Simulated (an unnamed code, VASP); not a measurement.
# HfTe2: VASP beside the unnamed code

Aim: how closely do two programs agree when they are given the same cell, functional and k mesh? The cell is taken from a series of runs on this material, whose earlier steps may have relaxed, scaled, displaced or heated it; both programs get it as it stands.

Method: plane waves, with VASP 6.6.1 beside it; LDA, in the unnamed code.

## Step 1: The starting structure

The cell holds 3 atoms: 1 Hf and 2 Te. Cell: a = 3.840 Å, b = 3.840 Å, c = 31.000 Å, α = 90.0°, β = 90.0°, γ = 120.0°. Vacuum lies along c.

## Step 2: unnamed code: zone-centre phonons, LDA

The unnamed code runs on its PAW soft_1 files.

Second derivatives magnify differences that forces hide, and they need a tight electronic threshold.

The input, input.yaml:

```yaml
crystal:
  lattice:
    - [3.8399401, 0.0, 0.0]
    - [-1.91997005, 3.3254856756, 0.0]
    - [0.0, 0.0, 31.0]
  atoms:
    - { symbol: Hf, position: [0.3333333333, 0.6666666667, 0.3225806452] }
    - { symbol: Te, position: [0.6666666667, 0.3333333333, 0.3812746466] }
    - { symbol: Te, position: [0.6666666667, 0.3333333333, 0.2638866437] }
  periodic: [true, true, false]
kpoints:
  mp_grid: { grid: [12, 12, 1] }
hamiltonian:
  xc: lda
  pseudopotentials: { kind: paw, paw: { folder: soft_1 }, xc_functional: pbe }
scf:
  occupations: { method: gaussian, width: 0.02 }
output:
  eigenvalues: true
phonons:
  method: dfpt
```

On the command line:

```console
$ dft run input.yaml --threads 4 --pin off --max-ram 16384MiB --backend cpu --events-out ev --progress --plain --runs-dir out
```

Numbers of over 12 decimals in the logs are rounded to 6 here.

The program printed:

```text
Warning: crystal.symmetry: narrowed to the stabiliser of the run's FFT grids — unitary ops 12 → 6. A phonons.method: dfpt run fills in the rows of the dynamical matrix that it does not solve by its symmetry operations, which is exact only for operations that map its FFT grids onto themselves: filled in by any other, the frequencies could depend on the order in which like atoms are typed, or, by more than the grids' own error, on where the crystal sits among the grids' points. Excluded: 6 operations. The run can therefore solve more perturbations, solve them on more k-points, or both, and cost more. [rest of the remark cut]
Engine: dft, aarch64-unknown-linux-gnu
Pseudopotentials: kind: paw
Pseudopotential: Hf, paw, valence charge 26, recommended cutoff 420 eV (normal), soft_1/Hf.paw
Pseudopotential: Te, paw, valence charge 16, recommended cutoff 420 eV (normal), soft_1/Te.paw
Functional definition: SPW92
  exchange = slater_x
  correlation = pw_c
Crystal: 3 atoms, lattice volume = 395.860 Å³
Basis set: ecut = 420 eV, 7711 PW (Γ), exchange–correlation on 54×54×432 points (8 copies of the dense FFT grid, shifted against one another)
Bands: 35, of which v1, the nominal top of the filled ones, is band 29 counted from 1 (28 counted from 0)
Symmetry: 12 space group operations
k-points: 43 of 144 (irreducible under 2 space group operations, time reversal used)
Non-local potential: Hf, projectors of the file, l = 0: 3, l = 1: 2, l = 2: 2, l = 3: 3
Non-local potential: Te, projectors of the file, l = 0: 2, l = 1: 2, l = 2: 2, l = 3: 1
PAW form: soft (Blöchl's): semilocal exchange-correlation on the pseudo side does not see the compensation charge
PAW frozen core: Hf, regenerated for the run's functional, and the local potential with it (the file was generated under x = pbe(κ = 0.804, μ = 0.219515), c = pbe(β = 0.066725))
PAW frozen core: Te, regenerated for the run's functional, and the local potential with it (the file was generated under x = pbe(κ = 0.804, μ = 0.219515), c = pbe(β = 0.066725))
PAW one-centre angular grid: Hf, 590 points (default); XC on 64 Gauss nodes
PAW one-centre angular grid: Te, 590 points (default); XC on 64 Gauss nodes
Initial density: superposition of atomic densities (neutral atoms: chi_scale 0, normalization atom)
Initial wavefunctions: pseudopotential atomic-orbital guess
Functional: x = slater, c = lda
iter 1 solved again at ethr=1.95e-3 eV; its pass at ethr=3.10e-3 eV (dr2=1.13e0 eV) is discarded
SCF iter   1: F=—  HF=-29134.203344 eV  |F-HF|=—  |Δ(HF+E_count)|=         —  Δρ=1.41e-2  dr2=1.13e0  ethr=1.95e-3  ⟨swp⟩=1.6  Hψ=11982  notcnv=0
preconditioner: auto → Resta (q_TF=auto, 1.981 Å⁻¹)  ε∞=1.8  [insulator: Δε(μ)=0.490 eV  Ē_g=11.123 eV  σ=0.020 eV  W_gap=1.00  n_scr=48 (ndim 8)  ℏωp=10.2 eV  f_vac=0.750  D(μ)=0.00/eV (n_scr^D=0)  ε∞_Penn≈1.8  vacuum switching on, ρ_ref=9.0e-3 e/Å³]
SCF iter   2: F=—  HF=-29133.881086 eV  |F-HF|=—  |Δ(HF+E_count)|=   3.22e-1  Δρ=6.23e-3  dr2=1.73e-1  ethr=1.95e-3  ⟨swp⟩=3.9  Hψ=2715  notcnv=0
SCF iter   3: F=—  HF=-29133.874990 eV  |F-HF|=—  |Δ(HF+E_count)|=   6.10e-3  Δρ=3.55e-3  dr2=1.99e-1  ethr=2.98e-4  ⟨swp⟩=5.5  Hψ=4231  notcnv=0  defer=4
SCF iter   4: F=—  HF=-29133.843152 eV  |F-HF|=—  |Δ(HF+E_count)|=   3.18e-2  Δρ=1.46e-3  dr2=1.07e-2  ethr=2.98e-4  ⟨swp⟩=4.9  Hψ=3079  notcnv=0  defer=16
SCF iter   5: F=—  HF=-29133.842157 eV  |F-HF|=—  |Δ(HF+E_count)|=   9.95e-4  Δρ=3.86e-4  dr2=3.47e-4  ethr=1.85e-5  ⟨swp⟩=3.7  Hψ=3357  notcnv=0  defer=30
SCF iter   6: F=—  HF=-29133.842195 eV  |F-HF|=—  |Δ(HF+E_count)|=   3.84e-5  Δρ=1.38e-4  dr2=4.02e-5  ethr=5.98e-7  ⟨swp⟩=3.2  Hψ=3179  notcnv=0  defer=30
SCF iter   7: F=—  HF=-29133.842200 eV  |F-HF|=—  |Δ(HF+E_count)|=   4.59e-6  Δρ=7.04e-5  dr2=1.65e-5  ethr=6.93e-8  ⟨swp⟩=3.0  Hψ=3189  notcnv=0  defer=30
SCF iter   8: F=—  HF=-29133.842191 eV  |F-HF|=—  |Δ(HF+E_count)|=   8.42e-6  Δρ=2.18e-5  dr2=1.53e-6  ethr=2.84e-8  ⟨swp⟩=2.9  Hψ=3269  notcnv=0  defer=30
SCF iter   9: F=—  HF=-29133.842268 eV  |F-HF|=—  |Δ(HF+E_count)|=   7.71e-5  Δρ=4.53e-6  dr2=5.41e-8  ethr=2.65e-9  ⟨swp⟩=3.0  Hψ=3306  notcnv=0  defer=30
SCF iter  10: F=—  HF=-29133.842268 eV  |F-HF|=—  |Δ(HF+E_count)|=   1.14e-8  Δρ=2.41e-6  dr2=1.46e-8  ethr=9.33e-11  ⟨swp⟩=3.2  Hψ=3219  notcnv=0  defer=30
SCF iter  11: F=—  HF=-29133.842268 eV  |F-HF|=—  |Δ(HF+E_count)|=   4.46e-9  Δρ=9.19e-8  dr2=4.22e-11  ethr=2.51e-11  ⟨swp⟩=2.8  Hψ=2877  notcnv=0  defer=30
SCF iter  12: F=—  HF=-29133.842268 eV  |F-HF|=—  |Δ(HF+E_count)|=  3.64e-11  Δρ=3.07e-8  dr2=1.39e-11  ethr=1.00e-12  ⟨swp⟩=17.4  Hψ=12637  notcnv=0
SCF iter  13: F=—  HF=-29133.842268 eV  |F-HF|=—  |Δ(HF+E_count)|=  4.00e-11  Δρ=4.12e-8  dr2=3.91e-11  ethr=1.00e-12  ⟨swp⟩=8.1  Hψ=7274  notcnv=0  recentre
SCF iter  14: F=-29133.842268 eV  HF=-29133.842268 eV  |F-HF|=9.09e-11  |Δ(HF+E_count)|=  4.37e-11  Δρ=9.09e-9  dr2=1.38e-12  ethr=1.00e-12  ⟨swp⟩=7.3  Hψ=7535  notcnv=0
SCF 1 converged in 14 iterations: F = -29133.842268 eV  dr2 = 1.38e-12
  greatest PAW one-centre occupation: 0.999 electrons in one spin orbital (limit 2), on the Te atom at site 2 (counted from 0), in its partial waves of l = 2
DFPT response loops at Γ: preconditioner auto → none (the input reference at scf.mixing.eps_inf says where Resta's filter doesn't serve); β = 0.50; Broyden in place of MSR1
SCF converged after 14 iterations
Free energy (F): -29133.842268 eV
Harris-Foulkes:  -29133.842268 eV  (|F-HF|=9.09e-11)
Internal energy: -29133.842268 eV  (E = F + TS)
E sigma→0 (E₀):  -29133.842268 eV
Fermi energy:    -5.544696 eV
--- Per-component energies (eV) ---
  E_band       = -1586.018266
  E_kinetic    = 755.629332
  E_local      = -155736.152317  (includes V_loc(G=0)·N_el)
  E_nonlocal   = 217.980956
  E_hartree    = 77251.223446
  E_xc         = -507.330928
  E_vxc        = -458.897789  (∫ρ·V_xc dr)
  E_paw        = -16494.303858  (= ΣΔE_a)
  E_vpaw       = -867.025312  (= ΣTr[D̂ρ^β])
  E_aug_tail   = 0.000262  (compensation charges beyond the density's cutoff)
  E_ewald      = 65375.296467
  E_core_change = 3.814372  (= ΣΔE_core)
  E_smearing   = -0.000000  (= −TS)
  E_closure    = 0.000000  (closes the sum)
  Σ components = -29133.842268   (vs F -29133.842268, Δ=0.00e0)
--- Band table (eV; the first three rows and the last of 43) ---
  k-point 0: bands = [... 25 lower, -6.6324, -6.4866, -5.6522, -5.6522, -4.2956, -2.1929, -2.1929, -2.0115, ... 2 higher]
  k-point 1: bands = [... 25 lower, -6.6017, -6.5826, -5.8001, -5.7613, -4.3520, -2.3394, -2.3258, -2.1130, ... 2 higher]
  k-point 2: bands = [... 25 lower, -6.9873, -6.4498, -6.1441, -6.0102, -4.5881, -2.6327, -2.4028, -2.3273, ... 2 higher]
  k-point 42: bands = [... 25 lower, -8.3169, -7.6844, -7.5781, -6.2391, -4.7992, -2.6992, -2.3117, -1.8710, ... 2 higher]
--- Phonons (Γ-DFPT): 6 representative perturbations + reference, on 43 of 144 k-points (Σ response iterations 29) ---
  ASR residual: 2.464e-4 → 0.000e0 eV/Å²; symmetrization residual: 4.536e-5 eV/Å²
  The last average, over the group as it would stand without the narrowing to the FFT grids, took up to 3.183e-5 eV/Å² of the zone centre's force constants
  ASR residual per site (eV/Å²): 2.46e-4 1.83e-5 8.66e-5
  Γ frequencies (cm⁻¹): 0.00 0.00 0.00 57.18 57.18 127.93 127.93 159.51 179.41
  non-analytic LO–TO correction: not included (Born effective charges unavailable; polar crystals: no LO–TO splitting at Γ)
```

Wall time 2 min (4 threads of Arm Neoverse V2, shared host); peak memory 2 GiB.

(Part 1 of 2 ends here.)

[Lines on the potential files, build, host, timing and source positions are cut from VASP's logs without a mark.]

[Logs are printed without paths, hosts, clocks, repeated set-up lines and the standing remarks that a program may print on its own settings, such as how far it seeks lower states.]

[Hosts, paths, dates, database ids (printed as entryN), source tags and the programs' standing remarks are cut or masked in the printed files.]

[VASP runs that did not converge can be left out without a line of their own.]
